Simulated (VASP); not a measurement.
# BN (F-43m) in VASP: notebook, part 2 of 3

VASP 6.6.1. The steps go on from the part before.

### Step 4. Band structure, PBE

INCAR

```
SYSTEM = BN
  PREC = Accurate
  ENCUT = 450
  EDIFF = 1E-6
  ISMEAR = 0
  SIGMA = 0.02
  LREAL = .FALSE.
  LASPH = .TRUE.
  NELM = 80
  ALGO = Fast
  ISIF = 2
  LWAVE = .FALSE.
  LCHARG = .FALSE.
  GGA = PE
```

KPOINTS

```
regular mesh
0
G
  12 12 12
  0 0 0
```

POSCAR

```
BN
1.0
    0.0000000000      1.8130010000      1.8130010000
    1.8130010000      0.0000000000      1.8130010000
    1.8130010000      1.8130010000      0.0000000000
N B
1 1
Direct
    0.2500000000      0.2500000000      0.2500000000
    0.0000000000      0.0000000000      0.0000000000
```

KPOINTS_OPT

```
path GXWKGLUWLK,UX
20
line-mode
reciprocal
 0.0000000000  0.0000000000  0.0000000000  G
 0.5000000000  0.0000000000  0.5000000000  X

 0.5000000000  0.0000000000  0.5000000000  X
 0.5000000000  0.2500000000  0.7500000000  W

 0.5000000000  0.2500000000  0.7500000000  W
 0.3750000000  0.3750000000  0.7500000000  K

 0.3750000000  0.3750000000  0.7500000000  K
 0.0000000000  0.0000000000  0.0000000000  G

 0.0000000000  0.0000000000  0.0000000000  G
 0.5000000000  0.5000000000  0.5000000000  L

 0.5000000000  0.5000000000  0.5000000000  L
 0.6250000000  0.2500000000  0.6250000000  U

 0.6250000000  0.2500000000  0.6250000000  U
 0.5000000000  0.2500000000  0.7500000000  W

 0.5000000000  0.2500000000  0.7500000000  W
 0.5000000000  0.5000000000  0.5000000000  L

 0.5000000000  0.5000000000  0.5000000000  L
 0.3750000000  0.3750000000  0.7500000000  K

 0.6250000000  0.2500000000  0.6250000000  U
 0.5000000000  0.0000000000  0.5000000000  X
```

Potentials or basis: VASP PAW PBE potentials, release 64 (N_GW, B_GW).

Started as:

```
$ cat potpaw_PBE.64/N_GW/POTCAR potpaw_PBE.64/B_GW/POTCAR > POTCAR
$ mpirun -np 1 vasp_std > vasp.out
```

Wall time 9 s (1 thread of Intel Xeon Platinum 8488C (Sapphire Rapids), shared host); peak memory 0.12 GiB.

The run converged. Its results:

| Quantity | Value |
| --- | --- |
| Free energy | -17.4483 eV |
| Band gap on the k mesh | 4.45 eV, indirect (least direct gap 8.78 eV) |
| Band gap along the path | 4.45 eV, indirect (least direct gap 8.78 eV) |

Levels at the corners of the path, in eV from the valence-band top:
```
point  band 2  band 3  band 4  band 5  band 6  band 7
    Γ    0.00    0.00    0.00    8.78    8.78    8.78
    X   -8.86   -4.86   -4.86    4.45    9.18   17.79
    X   -8.86   -4.86   -4.86    4.45    9.18   17.79
    W   -7.55   -6.90   -6.45    9.56   13.20   14.45
    W   -7.55   -6.90   -6.45    9.56   13.20   14.45
    K   -8.08   -7.59   -4.04    6.88   12.79   15.72
    K   -8.08   -7.59   -4.04    6.88   12.79   15.72
    Γ    0.00    0.00    0.00    8.78    8.78    8.78
    Γ    0.00    0.00    0.00    8.78    8.78    8.78
    L  -10.61   -1.93   -1.93   10.02   10.66   10.66
    L  -10.61   -1.93   -1.93   10.02   10.66   10.66
    U   -8.08   -7.59   -4.04    6.88   12.79   15.72
    U   -8.08   -7.59   -4.04    6.88   12.79   15.72
    W   -7.55   -6.90   -6.45    9.56   13.20   14.45
    W   -7.55   -6.90   -6.45    9.56   13.20   14.45
    L  -10.61   -1.93   -1.93   10.02   10.66   10.66
    L  -10.61   -1.93   -1.93   10.02   10.66   10.66
    K   -8.08   -7.59   -4.04    6.88   12.79   15.72
    U   -8.08   -7.59   -4.04    6.88   12.79   15.72
    X   -8.86   -4.86   -4.86    4.45    9.18   17.79
```

### Step 5. Dielectric tensor, PBE

INCAR

```
PREC     = Accurate       # precision mode
ENCUT    = 520            # plane-wave cutoff, eV
EDIFF    = 1E-8           # SCF threshold, eV
ISMEAR   = 0              # smearing method
SIGMA    = 0.02           # smearing width, eV
LREAL    = F              # projectors in reciprocal space
LASPH    = T              # aspherical terms in the spheres
NELM     = 80             # most SCF steps
ALGO     = Fast           # electronic algorithm
ISIF     = 2              # what is computed and relaxed
LWAVE    = F              # write WAVECAR
LCHARG   = F              # write CHGCAR
GGA      = PE             # functional
LEPSILON = T              # dielectric tensor by DFPT
```

KPOINTS

```
Automatic mesh
0
Gamma
  12 12 12
```

POSCAR is that of step 4.

Potentials or basis: VASP PAW PBE potentials, release 64 (N, B).

Started as:

```
$ cat potpaw_PBE.64/N/POTCAR potpaw_PBE.64/B/POTCAR > POTCAR
$ mpirun -np 1 vasp_std > vasp.out
```

OUTCAR:

```text
PREC = Accurate
   ENCUT = 520
   EDIFF = 1E-8
   ISMEAR = 0
   LREAL = F
   LASPH = T
   NELM = 80
   ISIF = 2
   GGA = PE
   LEPSILON = T

 ion  position               nearest neighbor table
   1  0.250  0.250  0.250-   2 1.57   2 1.57   2 1.57   2 1.57
   2  0.000  0.000  0.000-   1 1.57   1 1.57   1 1.57   1 1.57

  LATTYP: Found a face centered cubic cell.
 ALAT       =     3.6260020000

  Lattice vectors:

 A1 = (   0.0000000000,   1.8130010000,   1.8130010000)
 A2 = (   1.8130010000,   0.0000000000,   1.8130010000)
 A3 = (   1.8130010000,   1.8130010000,   0.0000000000)

Analysis of symmetry for initial positions (statically):
=====================================================================
 Subroutine PRICEL returns:
 Original cell was already a primitive cell.

 Routine SETGRP: Setting up the symmetry group for a
 face centered cubic supercell.

 Subroutine GETGRP returns: Found 24 space group operations
 (whereof 24 operations were pure point group operations)
 out of a pool of 48 trial point group operations.

The static configuration has the point symmetry T_d .

Analysis of symmetry for dynamics (positions and initial velocities):
=====================================================================
 Subroutine PRICEL returns:
 Original cell was already a primitive cell.

 Routine SETGRP: Setting up the symmetry group for a
 face centered cubic supercell.

 Subroutine GETGRP returns: Found 24 space group operations
 (whereof 24 operations were pure point group operations)
 out of a pool of 48 trial point group operations.

The dynamic configuration has the point symmetry T_d .

 Subroutine INISYM returns: Found 24 space group operations
 (whereof 24 operations are pure point group operations),
[... 443 lines left out ...]
 ------------------------------------------------------
           4.708747     0.000000    -0.000000
           0.000000     4.708747     0.000000
           0.000000     0.000000     4.708747
 ------------------------------------------------------

 Free energy of the ion-electron system (eV)
  ---------------------------------------------------
  ---------------------------------------------------
  free energy    TOTEN  =        -0.12885728 eV

  energy without entropy =       -0.12885728

------------------------ aborting loop because EDIFF is reached ----------------------------------------

--------------------------------------- Ionic step        2  -------------------------------------------

------------------------ aborting loop because EDIFF is reached ----------------------------------------

--------------------------------------- Ionic step        3  -------------------------------------------

 Free energy of the ion-electron system (eV)
  ---------------------------------------------------
  ---------------------------------------------------
  free energy    TOTEN  =        -0.12885715 eV

  energy without entropy =       -0.12885715

------------------------ aborting loop because EDIFF is reached ----------------------------------------

 PIEZOELECTRIC TENSOR FIELD DIRECTION 3  (e Angst)
 -----------------------------------------------------------------------------
    -0.00032 -0.77210  0.00000           ( -0.00000 -0.00439  0.00000)
    -0.77210 -0.00032  0.00000           ( -0.00439 -0.00000  0.00000)
     0.00000  0.00000  0.00025           (  0.00000  0.00000 -0.00000)

 PIEZOELECTRIC TENSOR FIELD DIRECTION 3  (C/m^2)
 -----------------------------------------------------------------------------
    -0.00043 -1.03791  0.00000
    -1.03791 -0.00043  0.00000
     0.00000  0.00000  0.00033

 MACROSCOPIC STATIC DIELECTRIC TENSOR (including local field effects in DFT)
 ------------------------------------------------------
           4.615203    -0.000000     0.000000
           0.000000     4.615203     0.000000
           0.000000     0.000000     4.615203
 ------------------------------------------------------

 PIEZOELECTRIC TENSOR (including local field effects)  for field in x, y, z        (e  Angst)
          XX          YY          ZZ          XY          YZ          ZX
  --------------------------------------------------------------------------------
  x    -0.00000    -0.00000    -0.00000     0.00000    -0.77241     0.00000
  y     0.00000     0.00000     0.00000     0.00000     0.00000    -0.77241
  z     0.00000     0.00000     0.00000    -0.77241     0.00000     0.00000

 PIEZOELECTRIC TENSOR (including local field effects)  for field in x, y, z        (C/m^2)
          XX          YY          ZZ          XY          YZ          ZX
  --------------------------------------------------------------------------------
  x    -0.00000    -0.00000    -0.00000     0.00000    -1.03833     0.00000
  y     0.00000     0.00000     0.00000     0.00000     0.00000    -1.03833
  z     0.00000     0.00000     0.00000    -1.03833     0.00000     0.00000

 BORN EFFECTIVE CHARGES (including local field effects) (in |e|, cummulative output)
 ---------------------------------------------------------------------------------
 ion    1
    1    -1.91158     0.00000     0.00000
    2    -0.00000    -1.91158     0.00000
    3     0.00000     0.00000    -1.91158
 ion    2
    1     1.91158    -0.00000    -0.00000
    2     0.00000     1.91158    -0.00000
    3     0.00000     0.00000     1.91158
```

Run time: 65 s. Hardware: 1 thread of Intel Xeon Platinum 8488C (Sapphire Rapids), shared host; peak memory 0.18 GiB.

Results:

```yaml
Band_gap_on_the_k_mesh: 4.45 eV, indirect (least direct gap 8.78 eV)
Electronic_dielectric_tensor_diagonal: 4.62
Born_charges_mean_of_the_diagonal: N -1.91; B +1.91 e
```

Electronic dielectric tensor:
```
4.62 0.00 0.00
0.00 4.62 0.00
0.00 0.00 4.62
```

Born effective charge tensors (e):
atom 1, N
```
-1.91  0.00  0.00
 0.00 -1.91  0.00
 0.00  0.00 -1.91
```
atom 2, B
```
1.91 0.00 0.00
0.00 1.91 0.00
0.00 0.00 1.91
```

[end of part 2 of 3]
